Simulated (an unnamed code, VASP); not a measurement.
# Cross-check of PdPt (Pd-Pt stack, (111) layers) between VASP and the unnamed code, part 2 of 2

Aim: how closely do two programs agree when they are given the same cell, functional and k mesh? Of the first pair: The structure shown is the start of the unnamed-code relaxation below; VASP solves that cell, so the two are compared at the walk's first step.

VASP 6.6.1 and the unnamed code.

So far. Step 6 (VASP: single point, PBEsol, relaxed cell, pair 2): The run ends at a pressure of -0.11 GPa, with forces up to 0.014 eV/Å.

## 7. Differences

What differs besides the data sets and the points named for the pairs above, as far as they apply: the data sets hold 36 valence electrons in the unnamed code (on its default PAW (the set named soft_2) files) and 20 in VASP. Total energies have different zeros and are not compared.

The largest component of a force difference here is 14 meV/Å. Where the cell holds vacuum, a pressure given here is an average over it and none of the material.

## 8. The unnamed code: zone-centre phonons, PBEsol

Second derivatives magnify differences that forces hide, and they need a tight electronic threshold.

The cell is taken from a series of runs on this material, whose earlier steps may have relaxed, scaled, displaced or heated it; both programs get it as it stands.

input.yaml

```yaml
crystal:
  lattice:
    - [2.6543288293, 0.0, 0.0]
    - [-1.3271644146, 2.2987161962, 0.0]
    - [0.0, 0.0, 28.3264248055]
  atoms:
    - { symbol: Pd, position: [0.0, 0.0, 0.193066858] }
    - { symbol: Pt, position: [0.3333333333, 0.6666666667, 0.2751606042] }
  periodic: [true, true, false]
kpoints:
  mp_grid: { grid: [8, 8, 1] }
hamiltonian:
  xc: pbesol
scf:
  occupations: { method: methfessel_paxton, width: 0.2 }
output:
  eigenvalues: true
phonons:
  method: dfpt
  qmesh: [2, 2, 1]
  temperatures: { t_max: 1000, t_step: 50 }
  qpath:
    path:
      - [0.0, 0.0, 0.0]
      - [0.5, 0.0, 0.0]
      - [0.33333333, 0.33333333, 0.0]
      - [0.0, 0.0, 0.0]
    npoints: 10
```

Started as:

```
dft run input.yaml --threads 4 --pin off --max-ram 16384MiB --backend cpu --events-out ev --progress --plain --runs-dir out
```

Numbers of over 12 decimals in the logs are rounded to 6 here.

The log of the run:

```text
[...]
Crystal: 2 atoms, lattice volume = 172.835 Å³
Basis set: ecut = 420 eV, 3461 PW (Γ), exchange–correlation on 36×36×384 points (8 copies of the dense FFT grid, shifted against one another)
Bands: 22, of which v1, the nominal top of the filled ones, is band 18 counted from 1 (17 counted from 0)
Symmetry: 6 space group operations
k-points: 10 of 64 (time reversal used)
[...]
largest difference from the sums on the solved wave vectors: F 1.29e-1 eV, S 1.87e-4 and C_V 5.77e-5 eV/K
  zero-point energy: 0.047600 eV/cell   skipped modes (ω ≤ 0): 11, of them read as no rigid motion or as one in doubt: 8 (7.653e-2 modes/cell left out, lowest -15.93 cm⁻¹)   left out of the sums: 1.34e-2 of the cell's modes: C_V's classical limit lies that fraction below 3 k_B per atom; for a crystal, a wire or a layer, F and S can be off by more, and a phonons.interpolated_qmesh denser along its periods is the remedy for the sampling
[key lines of the parts left out:]
SCF converged after 14 iterations
Free energy (F): -19289.188425 eV
Fermi energy:    -5.628850 eV
```

It took 31 s on 4 threads of Arm Neoverse V1, shared host; peak memory 0.73 GiB.

## 9. VASP: zone-centre phonons, PBEsol

The same cell, functional, mesh and smearing now go to VASP, with its own data sets.

INCAR

```
SYSTEM = PdPt
PREC = Accurate
ENCUT = 500
EDIFF = 1E-08
NELM = 120
ISMEAR = 1
SIGMA = 0.2
LREAL = .FALSE.
ALGO = Normal
GGA = PS
NBANDS = 16
LASPH = .TRUE.
LORBIT = 11
LWAVE = .FALSE.
LCHARG = .FALSE.
ISIF = 2
LDIPOL = .TRUE.
IDIPOL = 3
DIPOL = 0.5 0.5 0.234
LVHAR = .TRUE.
IBRION = 8
GGA_COMPAT = .FALSE.
NELMDL = -8
KPAR = 2
```

POSCAR

```
PdPt
1.0
    2.6543288293      0.0000000000      0.0000000000
   -1.3271644146      2.2987161962      0.0000000000
    0.0000000000      0.0000000000     28.3264248055
Pd Pt
1 1
Direct
    0.0000000000      0.0000000000      0.1930668580
    0.3333333333      0.6666666667      0.2751606042
```

KPOINTS

```
Automatic mesh
0
Gamma
8 8 1
0 0 0
```

The projector-augmented-wave data sets are Pd and Pt (PBE family, release 64).

Started as:

```
mpirun -np 2 vasp_std
```

The log of the run:

```text
[... set-up lines as in an earlier step ...]
 entering main loop
       N       E                     dE             d eps       ncg     rms          rms(c)
DAV:   1     0.126445095131E+03    0.12645E+03   -0.74191E+03   320   0.926E+02
DAV:   2    -0.785264026163E+01   -0.13430E+03   -0.12562E+03   440   0.189E+02
DAV:   3    -0.125439490928E+02   -0.46913E+01   -0.46442E+01   376   0.438E+01
DAV:   4    -0.125982878142E+02   -0.54339E-01   -0.54284E-01   504   0.476E+00
[...]
DAV:  29    -0.116502661231E+02   -0.92469E-07   -0.17005E-09   336   0.144E-04    0.985E-05
DAV:  30    -0.116502661472E+02   -0.24039E-07   -0.42959E-10   312   0.130E-04    0.229E-05
DAV:  31    -0.116502661501E+02   -0.28997E-08   -0.11295E-10   296   0.737E-05
   1 F= -.11650266E+02 E0= -.11647692E+02  d E =-.772294E-02
 Linear response reoptimize wavefunctions to high precision
DAV:   1    -0.116502661515E+02   -0.13954E-08   -0.20234E-11   320   0.368E-05
DAV:   2    -0.116502661515E+02   -0.36380E-11    0.86933E-12   280   0.577E-06
 Linear response DOF=           4
 Linear response progress:
[...]
RMM:  12    -0.218849962724E+00    0.13706E-06    0.15702E-08  1956   0.377E-05    0.120E-05
RMM:  13    -0.218849926322E+00    0.36402E-07    0.46170E-08  1962   0.204E-05    0.306E-06
RMM:  14    -0.218849931716E+00   -0.53931E-08   -0.77409E-09  1863   0.149E-05    0.103E-06
 first order change of Fermi-energy   0.28332E-03
 force on displaced ion       2 direction 1 :  -0.391   0.001  -0.000
 Linear response progress:
  Degree of freedom:   4/  4
       N       E                     dE             d eps       ncg     rms          rms(c)
RMM:   1    -0.406353653854E+00   -0.40635E+00    0.38754E-02   890   0.527E+00
RMM:   2    -0.388075241937E+00    0.18278E-01   -0.17519E-02   550   0.103E+00    0.250E+00
RMM:   3    -0.177470424249E+01   -0.13866E+01   -0.10972E+00   648   0.567E+00    0.143E+01
RMM:   4    -0.340074187815E+00    0.14346E+01   -0.64895E-01   589   0.470E+00    0.123E+00
[...]
RMM:  24    -0.317899882141E+00   -0.12505E-06    0.99151E-10   553   0.146E-05    0.184E-06
RMM:  25    -0.317899909785E+00   -0.27644E-07   -0.73386E-10   514   0.129E-05    0.620E-07
RMM:  26    -0.317899910897E+00   -0.11119E-08    0.52871E-10   434   0.121E-05    0.421E-07
 first order change of Fermi-energy  -0.43354E+00
 force on displaced ion       2 direction 3 :   0.000   0.000 -12.718
 Linear response finished
```

From OUTCAR (step 9):

```text
  Total       -0.3349674     -0.3349674      0.0714231     -0.0000000      0.0000000      0.0000000
  in kB       -3.1051407     -3.1051407      0.6620903     -0.0000000      0.0000000      0.0000000
  external PRESSURE =      -1.8493970 kB  Pullay stress =       0.0000000 kB

 POSITION                                       TOTAL-FORCE (eV/Angst)
 -----------------------------------------------------------------------------------
      0.00000      0.00000      5.46889         0.000000      0.000000     -0.037865
     -0.00000      1.53248      7.79432        -0.000000     -0.000000      0.037865
 -----------------------------------------------------------------------------------
    total drift:                                0.000000      0.000000      0.000013

[... 2 further parts left out ...]
```

Energies printed during the response cycles are not total energies of the cell.

## 10. Comparison

What differs besides the data sets and the points named for the pairs above, as far as they apply: VASP's run holds the zone centre alone; the data sets hold 36 valence electrons in the unnamed code (on its default PAW (the set named soft_2) files) and 20 in VASP; the cutoff is 420 eV in the unnamed code and 500 eV in VASP. Total energies have different zeros and are not compared.

The two programs side by side:

```csv
quantity,unnamed code,VASP,difference
frequency 1 of the sorted lists (cm⁻¹),0.0,-77.8,+77.8
```

That frequency is where the two lists differ most. Here are all the zone-centre modes by rising frequency (cm⁻¹; imaginary ones negative). Three are rigid translations and should lie at zero:

```csv
program,modes
unnamed code,"0.0, 0.0, 0.0, 39.7, 39.7, 159.1"
VASP,"-77.8, -0.1, -0.1, 39.2, 39.2, 154.3"
```

Not compared: the zone-centre modes one by one (VASP has an acoustic mode far from zero). Where the cell holds vacuum, a pressure given here is an average over it and none of the material.

## 11. Other set-ups

Further runs change the set-up of one program: the unnamed code's method, potentials or start, or VASP's data sets, cutoff or form of LDA. The table gives that difference for each run.

```csv
run,frequency 1 of the sorted lists (cm⁻¹)
as above,78
VASP with the data sets Pd_sv_GW and Pt_sv_GW and a cutoff of 540 eV,257
```

## 12. Summary of results

| Property | Result |
| --- | --- |
| r.m.s. force difference (single point, PBEsol, start cell, pair 1) | 10 meV/Å |
| r.m.s. force difference (single point, PBEsol, relaxed cell, pair 2) | 7.9 meV/Å |
| difference in frequency 1 of the sorted lists (zone-centre phonons, PBEsol) | 78 cm⁻¹ |

**Reading.** The r.m.s. force difference is 10 meV/Å (single point, PBEsol, start cell, pair 1), within the 12 meV/Å picked in this series as the mark of a large difference. The data sets hold unlike numbers of valence electrons (36 in the unnamed code and 20 in VASP), so part of the differences may come from the potentials. Zone-centre phonons, PBEsol, VASP with the data sets Pd_sv_GW and Pt_sv_GW and a cutoff of 540 eV: the difference in frequency 1 of the sorted lists goes from 78 to 257 cm⁻¹. 1 further pair of this series is not shown here. How closely two codes agree says nothing of how well the functional describes the real material.

## Correction: the dipole correction in a response run

The input of VASP's phonon run in step 9 combines linear response (IBRION = 8) with the dipole correction (LDIPOL). VASP doesn't warn of that, but in this version the combination can spoil the modes that move atoms along the normal. The modes show it: a free slab can be moved in any direction at no cost, so three of them must be zero, yet only two lie within 10 cm⁻¹ of zero.

The rerun leaves the dipole correction out. Changes to INCAR:

```diff
-LDIPOL = .TRUE.
-IDIPOL = 3
-DIPOL = 0.5 0.5 0.234
-LVHAR = .TRUE.
```

Before and after:

| run | LDIPOL |
| --- | --- |
| first run | on |
| rerun | off |
| finite displacements | on |

The modes in cm⁻¹, with imaginary ones negative and each column sorted, so that a row need not be the same vibration throughout:

| no. | first run | rerun | finite displacements | unnamed code, unchanged |
| --- | --- | --- | --- | --- |
| 1 | -77.8 | -0.1 | -0.1 | 0.0 |
| 2 | -0.1 | -0.1 | 0.0 | 0.0 |
| 3 | -0.1 | 0.0 | 0.0 | 0.0 |
| 4 | 39.2 | 39.2 | 39.2 | 39.7 |
| 5 | 39.2 | 39.2 | 39.2 | 39.7 |
| 6 | 154.3 | 158.5 | 158.5 | 159.1 |

Finite displacements (IBRION = 6) are an independent check, and do work with the dipole correction. Row by row, the rerun and that check differ by at most 0.1 cm⁻¹. The first run was on 2 MPI ranks of Intel Xeon Platinum 8559C (Emerald Rapids), shared host. The new runs used another build of VASP 6.6.1, on 2 MPI ranks of AMD EPYC (Zen 4) in a virtual machine, shared host.

The same test was made on these other runs of the study (modes are numbered from the lowest):

| run | quantity | first | rerun |
| --- | --- | --- | --- |
| PBEsol phonon run, Pd_sv_GW + Pt_sv_GW | mode 1 (cm⁻¹) | -256.8 | -0.4 |
|  | mode 6 (cm⁻¹) | 233.0 | 158.5 |

The run with the data sets Pd_sv_GW and Pt_sv_GW had the dipole correction on too, so the difference in frequency given for it above doesn't measure what the data sets change. Row by row, its rerun and the unnamed code differ by at most 0.8 cm⁻¹.

Row by row, the first run and the rerun differ most at no. 1 (-77.8 against -0.1 cm⁻¹). Row by row, the rerun and the unnamed code differ by at most 0.6 cm⁻¹. The new values replace the first ones. Whatever else rests on the first run is still printed as it gave it, and may be off too.

[Lines on the potential files, build, host, timing and source positions are cut from VASP's logs without a mark.]

[Logs are printed without paths, hosts, clocks, repeated set-up lines and the standing remarks that a program may print on its own settings, such as how far it seeks lower states.]

[Hosts, paths, dates, database ids (printed as entryN), source tags and the programs' standing remarks are cut or masked in the printed files.]

[VASP runs that did not converge can be left out without a line of their own.]
